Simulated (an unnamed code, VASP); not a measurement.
# Two plane-wave programs on MgHgO2

Contents of INCAR:

```
ALGO = Normal
EDIFF = 1E-6
ENCUT = 600
GGA = PE
GGA_COMPAT = F
ISIF = 2
ISMEAR = 1
LASPH = T
LCHARG = F
LREAL = F
LWAVE = F
NBANDS = 29
NELM = 120
PREC = Accurate
SIGMA = 0.2
```

The input KPOINTS:

```
k-points
0
Gamma
  6 6 4
```

Contents of POSCAR:

```
MgHgO2
1.0
    3.3878496251      0.0000000000      0.0000000000
    0.0000000000      3.3878496251      0.0000000000
    0.0000000000      0.0000000000      5.0394973193
Mg O Hg
1 2 1
Direct
    0.0000000000      0.0000000000      0.0000000000
    0.0000000000      0.5000000000      0.2023172479
    0.5000000000      0.0000000000      0.7976827521
    0.5000000000      0.5000000000      0.5000000000
```

Input for the unnamed code:

```yaml
crystal:
  lattice:
    - [3.3878496251, 0.0, 0.0]
    - [0.0, 3.3878496251, 0.0]
    - [0.0, 0.0, 5.0394973193]
  atoms:
    - { symbol: Mg, position: [0.0, 0.0, 0.0] }
    - { symbol: O, position: [0.0, 0.5, 0.2023172479] }
    - { symbol: Hg, position: [0.5, 0.5, 0.5] }
    - { symbol: O, position: [0.5, 0.0, 0.7976827521] }
kpoints:
  mp_grid: { grid: [6, 6, 4] }
hamiltonian:
  xc: pbe
scf:
  occupations: { method: methfessel_paxton, width: 0.2 }
  n_extra_bands: 5
output:
  forces: true
  stress: true
  eigenvalues: true
```

Alike in both runs: task single point; functional PBE; k mesh 6 × 6 × 4; occupations methfessel-paxton of order 1, width 0.2 eV; no spin polarisation.

|  | VASP | unnamed code |
| --- | --- | --- |
| version | VASP 6.6.1 | unnamed code |
| potentials or method | VASP PAW PBE potentials, release 64 (Mg_sv, O, Hg_sv_GW) | plane waves |
| plane-wave cutoff (eV) | 600 | 420 |
| valence electrons in the cell | 42 | 42 |

```csv
,VASP,unnamed code,unnamed code less VASP
rms of the force components (eV/Å),0.018,0.025,+0.0074
```

With one functional, cell and mesh, what is left measures potentials, basis and numerics.

Neither program's run includes spin-orbit coupling. Noted on VASP's run: the cutoff is short for stress, so the pressure is rough.

A closer look at the VASP input:

There is a fault in the input of the VASP run above. ENCUT = 600 eV leaves little margin over the default cutoff (ENMAX) of the Mg_sv potential. An incomplete basis shows most in the stress, where it acts as a false pressure (Pulay stress), and so also in a relaxed cell. The usual choice for stresses is about 1.3 times the largest ENMAX.

The run was repeated with this line in the INCAR, and nothing else changed:

```
ENCUT = 650
```

|  | first run | second run |
| --- | --- | --- |
| pressure (GPa) | 3.84 | 3.63 |
| largest force on an atom (eV/Å) | 0.044 | 0.043 |

With the change the pressure falls by 0.21 GPa. As far as this setting goes, the second run's values are the better ones. The other settings and the input cell are as before, and weren't tested.

Both runs used VASP 6.6.1, the later one in a build with local bug fixes that don't change this comparison.

Command lines:

- VASP: `mpirun -np 1 vasp_std > vasp.out`
- unnamed code: `dft run input.yaml --threads 4 --pin off --max-ram 3686MiB --backend cpu --events-out ev --progress --plain --runs-dir out`
